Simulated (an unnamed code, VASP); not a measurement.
# MoSe2 in two plane-wave programs, part 2 of 2

Aim: how closely do two programs agree when they are given the same cell, functional and k mesh? Of the first pair: The structure shown is the start of the unnamed-code relaxation below; VASP solves that cell, so the two are compared at the walk's first step.

VASP 6.6.1 and the unnamed code.

So far: The structure; the unnamed code: relaxation, PBE; VASP: single point, PBE, start cell, pair 1.

## 3. VASP: single point, PBE, start cell, pair 1 (continued)

Level of this step: PBE, no spin polarisation; plane waves and PAW (Mo_sv, Se) (VASP).

Numbers of over 12 decimals in the logs are rounded to 6 here.

From OUTCAR (step 3):

```text
ion  position               nearest neighbor table
   1  1.000  0.667  0.322-   2 2.51   3 2.51   2 2.51   3 2.51   2 2.51   3 2.51
   2  0.000  0.000  0.376-   1 2.51   1 2.51   1 2.51
   3  0.000  0.000  0.267-   1 2.51   1 2.51   1 2.51

  LATTYP: Found a hexagonal cell.
 ALAT       =     3.2531078534
 C/A-ratio  =     9.3655314772

 Subroutine GETGRP returns: Found 12 space group operations
 (whereof  6 operations were pure point group operations)

The static configuration has the point symmetry C_3v.
 The point group associated with its full space group is D_3h.

 Found     30 irreducible k-points:

   k-points           NKPTS =     30   k-points in BZ     NKDIM =     30   number of bands    NBANDS=     19

   dimension x,y,z NGX =    24 NGY =   40 NGZ =  200
   dimension x,y,z NGXF=    48 NGYF=   80 NGZF=  400

   ENCUT  =  400.0 eV  29.40 Ry    5.42 a.u.   5.30  9.19 49.68*2*pi/ulx,y,z

   NELECT =      26.0000    total number of electrons

 k-points in reciprocal lattice and weights: Automatic mesh
   0.00000000  0.00000000  0.00000000       0.004
   0.06250000  0.00000000  0.00000000       0.023
   0.12500000  0.00000000  0.00000000       0.023
   0.18750000  0.00000000  0.00000000       0.023
   0.25000000  0.00000000  0.00000000       0.023
   0.31250000 -0.00000000  0.00000000       0.023
   0.37500000  0.00000000  0.00000000       0.023
   0.43750000  0.00000000  0.00000000       0.023
   0.50000000  0.00000000  0.00000000       0.012
[...]
-0.37500000  0.25000000  0.00000000       0.023
   0.00000000  0.31250000  0.00000000       0.023

 dipolmoment           0.000000      0.000000      0.000006 electrons x Angstroem

 average (electrostatic) potential at core
       1 -84.3217       2 -60.9275       3 -60.9275

 E-fermi :  -2.0479

 k-point     1 :       0.0000    0.0000    0.0000
  band No.  band energies     occupation
    ...
      9      -4.9496      2.00000
     10      -4.8109      2.00000
     11      -3.9158      2.00000
     12      -3.9157      2.00000
     13      -3.2190      2.00000
     14       0.2097      0.00000
     15       0.2097      0.00000
     16       0.4602      0.00000
     17       0.4602      0.00000
     18       1.8546      0.00000
    ...

 k-point     2 :       0.0625    0.0000    0.0000
  band No.  band energies     occupation
    ...
      9      -5.2252      2.00000
     10      -4.7818      2.00000
     11      -4.2326      2.00000
     12      -3.7290      2.00000
     13      -3.2570      2.00000
     14      -0.2260      0.00000
     15      -0.2228      0.00000
     16       0.1918      0.00000
     17       0.4597      0.00000
     18       2.1738      0.00000
    ...

 k-point     3 :       0.1250    0.0000    0.0000
  band No.  band energies     occupation
    ...
      9      -5.8684      2.00000
     10      -5.1833      2.00000
     11      -4.4365      2.00000
     12      -3.6757      2.00000
     13      -3.5040      2.00000
     14      -0.9735      0.00000
     15      -0.5309      0.00000
     16      -0.3633      0.00000
     17       0.9587      0.00000
     18       2.8194      0.00000
    ...

  Total        2.1858309      2.1858307      1.4716245     -0.0000000      0.0000000      0.0000000
  in kB       12.5420546     12.5420531      8.4440174     -0.0000000      0.0000000      0.0000000
  external PRESSURE =      11.1760417 kB  Pullay stress =       0.0000000 kB

  energy-cutoff  :      400.00
  volume of cell :      279.23
      direct lattice vectors                 reciprocal lattice vectors
     3.253108000  0.000000000  0.000000000     0.307398340 -0.532429576  0.000000000
     4.879662000  2.817274000  0.000000000     0.000000000  0.354953050  0.000000000
     0.000000000  0.000000000 30.467084000     0.000000000  0.000000000  0.032822308

 POSITION                                       TOTAL-FORCE (eV/Angst)
 -----------------------------------------------------------------------------------
      6.50622      1.87818      9.80259        -0.000000     -0.000000      0.000000
      0.00000      0.00000     11.46937         0.000000      0.000000      0.478770
      0.00000      0.00000      8.13582         0.000000      0.000000     -0.478770
 -----------------------------------------------------------------------------------
    total drift:                                0.000008     -0.000605      0.000172

  FREE ENERGIE OF THE ION-ELECTRON SYSTEM (eV)
  ---------------------------------------------------
  free  energy   TOTEN  =       -19.9381346022 eV

  energy  without entropy=      -19.9381345911  energy(sigma->0) =      -19.93813460

 vacuum level on the upper side and lower side of the slab         2.458         2.458

 total charge
# of ion       s       p       d       tot
------------------------------------------
    1        2.279   6.197   3.983  12.460
    2        1.478   2.344   0.066   3.889
    3        1.478   2.344   0.066   3.889
--------------------------------------------------
tot          5.235  10.886   4.116  20.238

[... 3 further parts left out ...]
```

This run has no spin polarisation, so a moment on Mo, if there is one, isn't seen. The gap is read on the k-mesh alone, so it is an upper bound where the band edges lie off the mesh.

## 4. Differences

Known differences besides the potentials themselves: the unnamed code cuts the interaction across the vacuum, VASP repeats the sheet with a dipole correction (LDIPOL); the data sets hold 46 valence electrons in the unnamed code (on its default PAW (the set named soft_2) files) and 26 in VASP; the cutoff is 420 eV in the unnamed code and 400 eV in VASP. Total energies have different zeros and are not compared.

Forces (eV/Å; atoms numbered as in POSCAR):

```
atom       unnamed x, y, z          VASP x, y, z
 Mo1   0.000, 0.000, 0.000   0.000, 0.000, 0.000
 Se2   0.000, 0.000, 0.437   0.000, 0.000, 0.479
 Se3  0.000, 0.000, -0.437  0.000, 0.000, -0.479
```

The forces differ by 20 meV/Å r.m.s., which is 8.7 % of the r.m.s. force of 0.226 eV/Å (both taken over all components). Where the cell holds vacuum, a pressure given here is an average over it and none of the material.

## 5. The unnamed code: relaxation, PBE

This run makes the geometry at which the two programs are then compared.

The structure compared here is the end of the unnamed-code relaxation.

This is the run of step 2 again, met here at its other cell.

## 6. VASP: single point, PBE, relaxed cell, pair 2

The same cell, functional, mesh and smearing now go to VASP, with its own data sets.

Contents of INCAR:

```
SYSTEM = MoSe2
PREC = Accurate
ENCUT = 400
EDIFF = 1E-06
NELM = 120
ISMEAR = -1
SIGMA = 0.05
LREAL = .FALSE.
ALGO = Normal
GGA = PE
NBANDS = 19
LASPH = .TRUE.
LORBIT = 11
LWAVE = .FALSE.
LCHARG = .FALSE.
ISIF = 2
LDIPOL = .TRUE.
IDIPOL = 3
DIPOL = 0.5 0.5 0.322
LVHAR = .TRUE.
GGA_COMPAT = .FALSE.
EFERMI = MIDGAP
NELMDL = -8
KPAR = 2
```

Contents of POSCAR:

```
MoSe2
1.0
    3.3197577464      0.0000000000      0.0000000000
    4.9796366196      2.8749945428      0.0000000000
    0.0000000000      0.0000000000     30.4670840133
Mo Se
1 2
Direct
    0.0000000000      0.6666666667      0.3217437677
    0.0000000000      0.0000000000      0.3765223112
    0.0000000000      0.0000000000      0.2669652241
```

Contents of KPOINTS:

```
Automatic mesh
0
Gamma
16 16 1
0 0 0
```

PAW data sets: Mo_sv and Se (PBE family, release 64).

On the command line:

```bash
mpirun -np 2 vasp_std
```

Log:

```text
[... set-up lines as in an earlier step ...]
 entering main loop
       N       E                     dE             d eps       ncg     rms          rms(c)
DAV:   1     0.130707877252E+03    0.13071E+03   -0.11393E+04  1620   0.821E+02
DAV:   2    -0.951132570268E+01   -0.14022E+03   -0.13718E+03  1643   0.189E+02
DAV:   3    -0.209143818519E+02   -0.11403E+02   -0.11355E+02  1587   0.501E+01
DAV:   4    -0.210334184933E+02   -0.11904E+00   -0.11853E+00  1481   0.563E+00
[...]
DAV:  24    -0.199872144375E+02   -0.22399E-05   -0.48751E-08   921   0.982E-04    0.195E-04
DAV:  25    -0.199872154505E+02   -0.10130E-05   -0.87415E-09   795   0.376E-04    0.104E-04
DAV:  26    -0.199872158489E+02   -0.39835E-06   -0.43815E-09   764   0.239E-04
   1 F= -.19987216E+02 E0= -.19987216E+02  d E =-.246404E-07
```

From OUTCAR (step 6):

```text
  Total       -0.0254796     -0.0254796      0.0002332     -0.0000000      0.0000000      0.0000000
  in kB       -0.1403875     -0.1403875      0.0012850     -0.0000000      0.0000000      0.0000000
  external PRESSURE =      -0.0931634 kB  Pullay stress =       0.0000000 kB

 POSITION                                       TOTAL-FORCE (eV/Angst)
 -----------------------------------------------------------------------------------
      3.31976      1.91666      9.80259         0.000000     -0.000000      0.000000
      0.00000      0.00000     11.47154        -0.000000      0.000000      0.036515
      0.00000      0.00000      8.13365        -0.000000      0.000000     -0.036515
 -----------------------------------------------------------------------------------
    total drift:                                0.000028      0.000010      0.000037

  FREE ENERGIE OF THE ION-ELECTRON SYSTEM (eV)
  ---------------------------------------------------
  free  energy   TOTEN  =       -19.9872158489 eV

  energy  without entropy=      -19.9872158242  energy(sigma->0) =      -19.98721584

[... 1 part as in an earlier step ...]

[... 2 further parts left out ...]
[key lines of the parts left out:]
E-fermi :  -2.2270
```

## 7. Side by side

What differs besides the data sets and the points named for the pairs above, as far as they apply: the data sets hold 46 valence electrons in the unnamed code (on its default PAW (the set named soft_2) files) and 26 in VASP. Total energies have different zeros and are not compared.

Both answers:

```csv
quantity,unnamed code,VASP,difference
gap on the k mesh (eV),1.532,1.533,-0.001
```

The largest component of a force difference here is 37 meV/Å. A gap on the mesh is an upper bound, since the band edges may lie between its points. Where the cell holds vacuum, a pressure given here is an average over it and none of the material.

## 8. Results

* r.m.s. force difference (single point, PBE, start cell, pair 1): 8.7 % of the r.m.s. force
* r.m.s. force difference (single point, PBE, relaxed cell, pair 2): 17 meV/Å

The r.m.s. force difference is 8.7 % of the r.m.s. force (single point, PBE, start cell, pair 1), beyond the 3 % picked in this series as the mark of a large difference. The data sets hold unlike numbers of valence electrons (46 in the unnamed code and 26 in VASP), so part of the differences may come from the potentials. What causes the difference of the single point, PBE, start cell, pair 1 pair stays open here. What causes the difference of the single point, PBE, relaxed cell, pair 2 pair stays open here. 1 further pair of this series is not shown here. Such differences can come from data sets, numerical settings and the points named under the comparisons, not from the functional's error against experiment.

[Lines on the potential files, build, host, timing and source positions are cut from VASP's logs without a mark.]

[Logs are printed without paths, hosts, clocks, repeated set-up lines and the standing remarks that a program may print on its own settings, such as how far it seeks lower states.]

[Hosts, paths, dates, database ids (printed as entryN), source tags and the programs' standing remarks are cut or masked in the printed files.]

[VASP runs that did not converge can be left out without a line of their own.]
